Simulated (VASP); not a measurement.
# SiTeS in VASP: notebook

Aim: see how the results for SiTeS move with the level of theory and the settings. Levels: PBE, r2SCAN. Tasks: relaxation of cell and atoms, single point.

Everything below comes from runs of VASP 6.6.1. Logs are shortened: lines on timing, memory, paths and dates and some standing lists are left out, and cuts for length are marked.

### 1 The cell of the first run

The cell holds a slab with vacuum, 3 atoms: a = 3.106 Å, b = 3.106 Å, c = 18.000 Å, α = 90.00°, β = 90.00°, γ = 120.00°.

### 2 Relaxation of cell and atoms, PBE

Contents of INCAR:

```
PREC = Accurate ; ENCUT = 500
EDIFF = 1E-7 ; ISMEAR = -1
SIGMA = 0.02 ; LREAL = F
LASPH = T ; NELM = 120
ALGO = Normal ; ISIF = 3
LWAVE = F ; LCHARG = F
LDIPOL = T ; IDIPOL = 3
DIPOL = 0.5 0.5 0.500 ; GGA = PE
IBRION = 2 ; NSW = 80
EDIFFG = -0.005 ; GGA_COMPAT = F
NELMIN = 4 ; NELMDL = -8
```

Contents of KPOINTS:

```
regular mesh
0
Gamma
  12 12 1
```

Contents of POSCAR:

```
SiTeS
1.0
    3.1056300600      0.0000000000      0.0000000000
   -1.5528150300      2.6895545267      0.0000000000
    0.0000000000      0.0000000000     18.0000000000
Si S Te
1 1 1
Direct
    0.3333333333      0.6666666667      0.5000000000
    0.6666666667      0.3333333333      0.5842296867
    0.6666666667      0.3333333333      0.4157703133
```

Potentials or basis: VASP PAW PBE potentials, release 64 (Si, S, Te).

On the command line:

```console
$ cat potpaw_PBE.64/Si/POTCAR potpaw_PBE.64/S/POTCAR potpaw_PBE.64/Te/POTCAR > POTCAR
$ mpirun -np 1 vasp_std > vasp.out
```

OUTCAR:

```text
PREC = Accurate
   ENCUT = 500
   EDIFF = 1E-7
   ISMEAR = -1
   LREAL = F
   LASPH = T
   NELM = 120
   ISIF = 3
   GGA = PE
   IBRION = 2
   NSW = 80
   EDIFFG = -0.005
   NELMIN = 4
   NELMDL = -8

 ion  position               nearest neighbor table
   1  0.333  0.667  0.500-   2 2.35   3 2.35   2 2.35   3 2.35   2 2.35   3 2.35
   2  0.667  0.333  0.584-   1 2.35   1 2.35   1 2.35   3 3.03
   3  0.667  0.333  0.416-   1 2.35   1 2.35   1 2.35   2 3.03

  LATTYP: Found a hexagonal cell.
 ALAT       =     3.1056300600
 C/A-ratio  =     5.7959253524

  Lattice vectors:

 A1 = (   3.1056300600,   0.0000000000,   0.0000000000)
 A2 = (  -1.5528150300,   2.6895545267,   0.0000000000)
 A3 = (   0.0000000000,   0.0000000000,  18.0000000000)

Analysis of symmetry for initial positions (statically):
=====================================================================
 Subroutine PRICEL returns:
 Original cell was already a primitive cell.

 Routine SETGRP: Setting up the symmetry group for a
 hexagonal supercell.

 Subroutine GETGRP returns: Found  6 space group operations
 (whereof  6 operations were pure point group operations)
 out of a pool of 24 trial point group operations.

The static configuration has the point symmetry C_3v.

Analysis of symmetry for dynamics (positions and initial velocities):
=====================================================================
 Subroutine PRICEL returns:
 Original cell was already a primitive cell.

 Routine SETGRP: Setting up the symmetry group for a
 hexagonal supercell.

 Subroutine GETGRP returns: Found  6 space group operations
 (whereof  6 operations were pure point group operations)
 out of a pool of 24 trial point group operations.

The dynamic configuration has the point symmetry C_3v.

 Subroutine INISYM returns: Found  6 space group operations
 (whereof  6 operations are pure point group operations),
 and found     1 'primitive' translations

----------------------------------------------------------------------------------------

                                     Primitive cell

  volume of cell :     150.3497

  direct lattice vectors                    reciprocal lattice vectors
     3.105630060  0.000000000  0.000000000     0.321995853  0.185904392  0.000000000
    -1.552815030  2.689554527  0.000000000     0.000000000  0.371808785  0.000000000
     0.000000000  0.000000000 18.000000000     0.000000000  0.000000000  0.055555556

  length of vectors
     3.105630060  3.105630060 18.000000000     0.371808785  0.371808785  0.055555556

  position of ions in fractional coordinates (direct lattice)
     0.333333333  0.666666667  0.500000000
     0.666666667  0.333333333  0.584229687
     0.666666667  0.333333333  0.415770313

  ion indices of the primitive-cell ions
   primitive index   ion index
                 1           1
                 2           2
                 3           3

----------------------------------------------------------------------------------------

 KPOINTS: regular mesh

Automatic generation of k-mesh.
 Grid dimensions read from file:
 generate k-points for:   12   12    1

 Generating k-lattice:

  Cartesian coordinates                     Fractional coordinates (reciprocal lattice)
     0.026832988  0.015492033  0.000000000     0.083333333  0.000000000  0.000000000
     0.000000000  0.030984065  0.000000000     0.000000000  0.083333333  0.000000000
     0.000000000  0.000000000  0.055555556     0.000000000  0.000000000  1.000000000

  Length of vectors
     0.030984065  0.030984065  0.055555556

  Shift w.r.t. Gamma in fractional coordinates (k-lattice)
     0.000000000  0.000000000  0.000000000

 Subroutine IBZKPT returns following result:
 ===========================================

 Found     19 irreducible k-points:

 Following reciprocal coordinates:
            Coordinates               Weight
  0.000000  0.000000  0.000000      1.000000
  0.083333  0.000000  0.000000      6.000000
  0.166667  0.000000  0.000000      6.000000
  0.250000  0.000000  0.000000      6.000000
  0.333333  0.000000  0.000000      6.000000
  0.416667  0.000000  0.000000      6.000000
[... 11 lines left out ...]
  0.333333  0.250000  0.000000     12.000000
  0.333333  0.333333  0.000000      2.000000
   k-points           NKPTS =     19   k-points in BZ     NKDIM =     19   number of bands    NBANDS=     12
   number of dos      NEDOS =    301   number of ions     NIONS =      3
   total plane-waves  NPLWV =  80640
   dimension x,y,z NGX =    24 NGY =   24 NGZ =  140
   dimension x,y,z NGXF=    48 NGYF=   48 NGZF=  280
   ions per type =               1   1   1
   NGX,Y,Z   is equivalent  to a cutoff of  12.85, 12.85, 12.93 a.u.
   NGXF,Y,Z  is equivalent  to a cutoff of  25.69, 25.69, 25.86 a.u.
 SYSTEM =  unknown system
   PREC   = accura    normal or accurate (medium, high low for compatibility)
   ISTART =      0    job   : 0-new  1-cont  2-samecut
   ICHARG =      2    charge: 1-file 2-atom 10-const
   ISPIN  =      1    spin polarized calculation?
   LNONCOLLINEAR =      F non collinear calculations
   LSORBIT =      F    spin-orbit coupling
   LASPH  =      T    aspherical Exc in radial PAW
   ENCUT  =  500.0 eV  36.75 Ry    6.06 a.u.   5.66  5.66 32.82*2*pi/ulx,y,z
   NELM   =    120;   NELMIN=  4; NELMDL= -8     # of ELM steps
   EDIFF  = 0.1E-06   stopping-criterion for ELM
   LREAL  =      F    real-space projection
   EDIFFG = -.5E-02   stopping-criterion for IOM
   NSW    =     80    number of steps for IOM
   IBRION =      2    ionic relax: 0-MD 1-quasi-New 2-CG
   NFREE  =      1    steps in history (QN), initial steepest desc. (CG)
   ISIF   =      3    stress and relaxation
   ISYM   =      2    0-nonsym 1-usesym 2-fastsym
   POTIM  = 0.5000    time-step for ionic-motion
   TEBEG  =    0.0;   TEEND  =   0.0 temperature during run
   PSTRESS=    0.0 pullay stress
   NELECT =      16.0000    total number of electrons
   NUPDOWN=      -1.0000    fix difference up-down
   EMIN   =  10.00;   EMAX   =-10.00  energy-range for DOS
   EFERMI =   0.00;   METHOD = LEGACY
   ISMEAR =    -1;   SIGMA  =   0.02  broadening in eV -4-tet -1-fermi 0-gaus
   EFERMI_NEDOS =   21; number of points for ismear=-14 and -15
   IALGO  =     38    algorithm
   IMIX   =      4    mixing-type and parameters
     AMIX     =   0.40;   BMIX     =  1.00
     AMIX_MAG =   1.60;   BMIX_MAG =  1.00
  volume/ion in A,a.u.               =      50.12       338.20
  Fermi-wavevector in a.u.,A,eV,Ry     =   0.775796  1.466041  8.188786  0.601859
  Thomas-Fermi vector in A             =   1.878138
   LORBIT       =      0    0 simple, 1 ext, 2 COOP (PROOUT), +10 PAW based schemes
   GGA     = PE    functional components
   LHFCALC =     F    Hartree Fock is set to
   AEXX    =    0.0000 exact exchange contribution
   IVDW    =     0    specifies the selected vdW correction
   LEPSILON=     F    determine dielectric tensor
   LRPA    =     F    only Hartree local field effects (RPA)
 conjugate gradient relaxation of ions
 non-spin polarized calculation
  energy-cutoff  :      500.00
  volume of cell :      150.35
 maximum number of plane-waves:      3844
 NGX is ok and might be reduce to    24
   NGX = 11   NGY = 11   NGZ = 65

--------------------------------------- Ionic step        1  -------------------------------------------

 number of electron      15.9999999 magnetization

 dipolmoment           0.000000      0.000000      0.070240 electrons x Angstroem

 Free energy of the ion-electron system (eV)
  ---------------------------------------------------
  ext. energy  EPLUGINS =         0.00000000
  ---------------------------------------------------
  free energy    TOTEN  =        -9.62436941 eV

  energy without entropy =       -9.62173099  energy(sigma->0) =       -9.62305020

 E-fermi :   0.4337     XC(G=0):  -4.3480

 val. band max:        0.4276351712   @ k =   0.2500   0.0000   0.0000
 cond. band min:       0.4768877744   @ k =   0.3333   0.2500   0.0000
 fundamental gap:      0.0492526032
 Fermi energy:         0.4337340275

 k-point     1 :       0.0000    0.0000    0.0000
  band No.  band energies     occupation
      1     -17.2641      2.00000
      2     -14.3620      2.00000
      3      -8.0470      2.00000
      4      -3.4914      2.00000
      5      -0.2674      2.00000
      6      -0.2674      2.00000
      7       2.1547      0.00000
      8       2.1547      0.00000
      9       2.7682      0.00000
     10       4.3473      0.00000
     11       4.4878      0.00000
     12       4.4878      0.00000
[... 372 lines left out ...]
  FREE ENERGIE OF THE ION-ELECTRON SYSTEM (eV)
  ---------------------------------------------------
  free  energy   TOTEN  =       -12.2610489969 eV

  energy  without entropy=      -12.2592144241  energy(sigma->0) =      -12.26013171

 dipolmoment          -0.000000     -0.000000      0.022398 electrons x Angstroem

[... ionic steps 4 to 12 ...]

--------------------------------------- Ionic step       13  -------------------------------------------

 number of electron      15.9999999 magnetization

------------------------ aborting loop because EDIFF is reached ----------------------------------------

  FORCE on cell =-STRESS in cart. coord.  units (eV):
  Direction    XX          YY          ZZ          XY          YZ          ZX
  --------------------------------------------------------------------------------------
  -------------------------------------------------------------------------------------
  Total       -0.0213068     -0.0213068      0.0262662      0.0000000      0.0000000      0.0000000
  in kB       -0.1759503     -0.1759503      0.2169047      0.0000000      0.0000000      0.0000000
  external PRESSURE =      -0.0449986 kB  Pullay stress =       0.0000000 kB
[... 59 lines left out ...]
  energy  without entropy=      -12.4264716701  energy(sigma->0) =      -12.42877172

--------------------------------------- Ionic step       15  -------------------------------------------

 number of electron      15.9999999 magnetization

 dipolmoment          -0.000000      0.000000      0.016411 electrons x Angstroem

 Free energy of the ion-electron system (eV)
  ---------------------------------------------------
  ext. energy  EPLUGINS =         0.00000000
  ---------------------------------------------------
  free energy    TOTEN  =       -12.43107313 eV

  energy without entropy =      -12.42647164  energy(sigma->0) =      -12.42877239

 E-fermi :  -0.6678     XC(G=0):  -3.9010

 val. band max:       -0.6715413652   @ k =   0.2500   0.0833   0.0000
 cond. band min:      -0.6641196349   @ k =   0.3333   0.0833   0.0000
 fundamental gap:      0.0074217302
 Fermi energy:        -0.6678187564

 k-point     1 :       0.0000    0.0000    0.0000
  band No.  band energies     occupation
      1     -16.3200      2.00000
      2     -13.7516      2.00000
      3      -8.4749      2.00000
      4      -4.4007      2.00000
      5      -2.7111      2.00000
      6      -2.7111      2.00000
      7      -0.1243      0.00000
      8       2.0305      0.00000
      9       2.0305      0.00000
     10       2.2159      0.00000
     11       3.0149      0.00000
     12       3.0149      0.00000
[... 256 lines left out ...]
 k-point    19 :       0.3333    0.3333    0.0000
  band No.  band energies     occupation
      1     -14.0344      2.00000
      2     -10.6001      2.00000
      3      -9.2195      2.00000
      4      -6.9904      2.00000
      5      -5.4519      2.00000
      6      -5.0062      2.00000
      7      -4.5765      2.00000
      8      -1.6269      2.00000
      9      -1.5924      2.00000
     10       0.1266      0.00000
     11       3.7354      0.00000
     12       4.5293      0.00000

------------------------ aborting loop because EDIFF is reached ----------------------------------------

 vacuum level on the upper side and lower side of the slab       (xc-potential included)         0.143        -0.157

  FORCE on cell =-STRESS in cart. coord.  units (eV):
  Direction    XX          YY          ZZ          XY          YZ          ZX
  --------------------------------------------------------------------------------------
  -------------------------------------------------------------------------------------
  Total        0.0034030      0.0034030     -0.0011518      0.0000000      0.0000000      0.0000000
  in kB        0.0281021      0.0281021     -0.0095119      0.0000000      0.0000000      0.0000000
  external PRESSURE =       0.0155641 kB  Pullay stress =       0.0000000 kB

 VOLUME and BASIS-vectors are now :
 -----------------------------------------------------------------------------
  energy-cutoff  :      500.00
  volume of cell :      194.02
      direct lattice vectors                 reciprocal lattice vectors
     3.333054625 -0.000000000 -0.000000000     0.300025086  0.173219564 -0.000000000
    -1.666527313  2.886509978  0.000000000     0.000000000  0.346439128 -0.000000000
    -0.000000000  0.000000000 20.166062459     0.000000000 -0.000000000  0.049588263
[... 9 lines left out ...]
  FREE ENERGIE OF THE ION-ELECTRON SYSTEM (eV)
  ---------------------------------------------------
  free  energy   TOTEN  =       -12.4310731314 eV

  energy  without entropy=      -12.4264716445  energy(sigma->0) =      -12.42877239

 reached required accuracy - stopping structural energy minimisation

 vacuum level on the upper side and lower side of the slab         4.145         3.836
```

It took 4.8 min on 1 thread of AMD EPYC 9R45 (Zen 5), shared host; peak memory 0.27 GiB.

What came out:

* Free energy: -12.4311 eV
* Relaxed cell: a = 3.333 Å, b = 3.333 Å, c = 20.166 Å, α = 90.00°, β = 90.00°, γ = 120.00°
* Space group after relaxing (to 0.1 Å): P3m1 (No. 156)
* Energy gained by relaxing: 935.6 meV/atom
* Ionic steps: 15
* Largest force after relaxing: 0.003 eV/Å
* Band gap on the k mesh: zero (bands 8 and 9 overlap by 3.68 eV)

Forces in eV/Å, atoms in the order of the input:
```
Si   0.000  0.000 -0.002
S    0.000  0.000  0.003
Te   0.000  0.000 -0.001
```

Step by step:
| step | energy change (eV) | largest force (eV/Å) | pressure (GPa) | volume (Å³) |
| --- | --- | --- | --- | --- |
| 1 | 0.0000 | 7.6601 | 14.15 | 150.35 |
| 2 | -1.6478 | 1.3808 | -3.21 | 268.64 |
| 3 | -2.6367 | 1.1847 | -1.27 | 202.41 |
| 4 | -2.6432 | 1.2542 | -1.08 | 200.24 |
| 5 | -2.6455 | 1.3686 | -0.78 | 197.25 |
| 6 | -2.7439 | 0.5734 | 0.21 | 190.59 |
| 7 | -2.7466 | 0.6292 | 0.48 | 189.12 |
| 8 | -2.7942 | 0.4613 | 0.63 | 189.56 |
| 9 | -2.7944 | 0.4626 | 0.62 | 189.55 |
| 10 | -2.8018 | 0.3351 | -0.29 | 195.81 |
| 11 | -2.8064 | 0.0673 | 0.04 | 193.36 |
| 12 | -2.8067 | 0.0249 | 0.01 | 193.85 |
| 13 | -2.8067 | 0.0147 | 0.00 | 194.02 |
| 14 | -2.8067 | 0.0057 | 0.00 | 194.02 |
| 15 | -2.8067 | 0.0033 | 0.00 | 194.02 |

Final structure:
```cif
data_structure
_symmetry_space_group_name_H-M 'P 1'
_symmetry_Int_Tables_number 1
_cell_length_a 3.3331
_cell_length_b 3.3331
_cell_length_c 20.1661
_cell_angle_alpha 90.000
_cell_angle_beta 90.000
_cell_angle_gamma 120.000
_cell_volume 194.02
loop_
_atom_site_label
_atom_site_type_symbol
_atom_site_fract_x
_atom_site_fract_y
_atom_site_fract_z
_atom_site_occupancy
Si1 Si 0.33333 0.66667 0.51643 1
S1 S 0.66667 0.33333 0.58262 1
Te1 Te 0.66667 0.33333 0.40095 1
```

Caveat: the volume moved by over 15 % at a fixed basis, so the end points are rough; the relaxation moved the vacuum too, so the length across it says nothing of the material; spin-orbit coupling is left out, which moves the levels of the heavy elements.

### 3 Single point, r2SCAN

This run uses another cell than the first one.

Contents of POSCAR:

```
SiTeS
1.0
    3.3326871898      0.0000000000      0.0000000000
   -1.6663435949      2.8861917693      0.0000000000
    0.0000000000      0.0000000000     31.1290391587
Si S Te
1 1 1
Direct
    0.3333333333      0.6666666667      0.2998291842
    0.6666666667      0.3333333333      0.3422104699
    0.6666666667      0.3333333333      0.2253176665
```

Contents of INCAR.step1:

```
SYSTEM = SiTeS
ALGO = Normal
DIPOL = 0.5 0.5 0.289
EDIFF = 1E-5
ENCUT = 440
GGA = PE
GGA_COMPAT = .FALSE.
IDIPOL = 3
ISMEAR = -1
LASPH = .TRUE.
LCHARG = .FALSE.
LDIPOL = .TRUE.
LREAL = .FALSE.
LWAVE = .TRUE.
NBANDS = 15
NELM = 120
NELMDL = -8
PREC = Accurate
SIGMA = 0.02
```

Contents of INCAR.step2:

```
SYSTEM = SiTeS
ALGO = Normal
DIPOL = 0.5 0.5 0.289
EDIFF = 1E-6
ENCUT = 440
GGA_COMPAT = .FALSE.
IDIPOL = 3
ISIF = 2
ISMEAR = -1
ISTART = 1
LASPH = .TRUE.
LCHARG = .FALSE.
LDIPOL = .TRUE.
LMIXTAU = .TRUE.
LREAL = .FALSE.
LWAVE = .FALSE.
METAGGA = R2SCAN
NBANDS = 15
NELM = 120
PREC = Accurate
SIGMA = 0.02
```

Contents of KPOINTS:

```
k-points
0
G
  12 12 1
  0 0 0
```

Potentials or basis: VASP PAW PBE potentials, release 64 (Si, S, Te).

On the command line:

```console
$ cat potpaw_PBE.64/Si/POTCAR potpaw_PBE.64/S/POTCAR potpaw_PBE.64/Te/POTCAR > POTCAR
$ cp INCAR.step1 INCAR
$ mpirun -np 1 vasp_std > vasp.out
$ cp INCAR.step2 INCAR
$ mpirun -np 1 vasp_std > vasp.out
```

Run time: 4.7 min. Hardware: 1 thread of AMD EPYC 9R45 (Zen 5), shared host; peak memory 0.4 GiB.

Results (log left out):

```
Free energy            : -41.7445 eV
Largest force          : 0.046 eV/Å
Band gap on the k mesh : zero (bands 8 and 9 overlap by 3.80 eV)
```

Forces on the atoms (eV/Å):
```
Si   0.000  0.000  0.046
S    0.000  0.000 -0.036
Te   0.000  0.000 -0.011
```

Levels at points of the mesh, in eV from the Fermi level:
| k point | band 4 | band 5 | band 6 | band 7 | band 8 | band 9 | band 10 | band 11 | band 12 | band 13 |
| --- | --- | --- | --- | --- | --- | --- | --- | --- | --- | --- |
| (0.00, 0.00, 0.00) | -3.98 | -2.39 | -2.39 | 0.75 | 2.81 | 2.81 | 3.23 | 3.81 | 3.81 | 4.65 |
| (0.50, 0.00, 0.00) | -6.15 | -5.25 | -4.04 | -2.02 | -1.29 | 0.25 | 1.22 | 3.65 | 4.54 | 5.55 |

Caveat: the PAW data sets were made with another functional, which shifts forces and pressure a little; spin-orbit coupling is left out, which moves the levels of the heavy elements.

(Continued in part 2 of 2.)

The gap in the log of VASP goes by the Fermi energy; the results here count the filled bands.

Checking the settings:

A setting needs another look in one of the VASP runs behind these results (SiTeS, PBE, 12×12×1 mesh). ISIF = 3 relaxes the whole cell, including the vector across the vacuum. That length has no physical value to relax to, so the relaxed volume means nothing, and if the vacuum shrinks the periodic images begin to interact. Only the in-plane vectors should relax.

So the calculation was run again with this line in the INCAR, all else as before:

```
LATTICE_CONSTRAINTS = .TRUE. .TRUE. .FALSE.
```

|  | first run | second run |
| --- | --- | --- |
| length of the vector across the vacuum (Å) | 20.166 | 18.000 |
| relaxed length of the first cell vector (Å) | 3.333 | 3.333 |
| relaxed length of the second cell vector (Å) | 3.333 | 3.333 |

The first run's third vector and volume are artefacts of the relaxation. The in-plane vectors agree to 0.002 Å, so those stand.

Both runs used VASP 6.6.1, the later one in a build with local bug fixes that don't change this comparison. The second took 7.8 min on one core of an Intel Xeon 6975P-C, on a shared host.
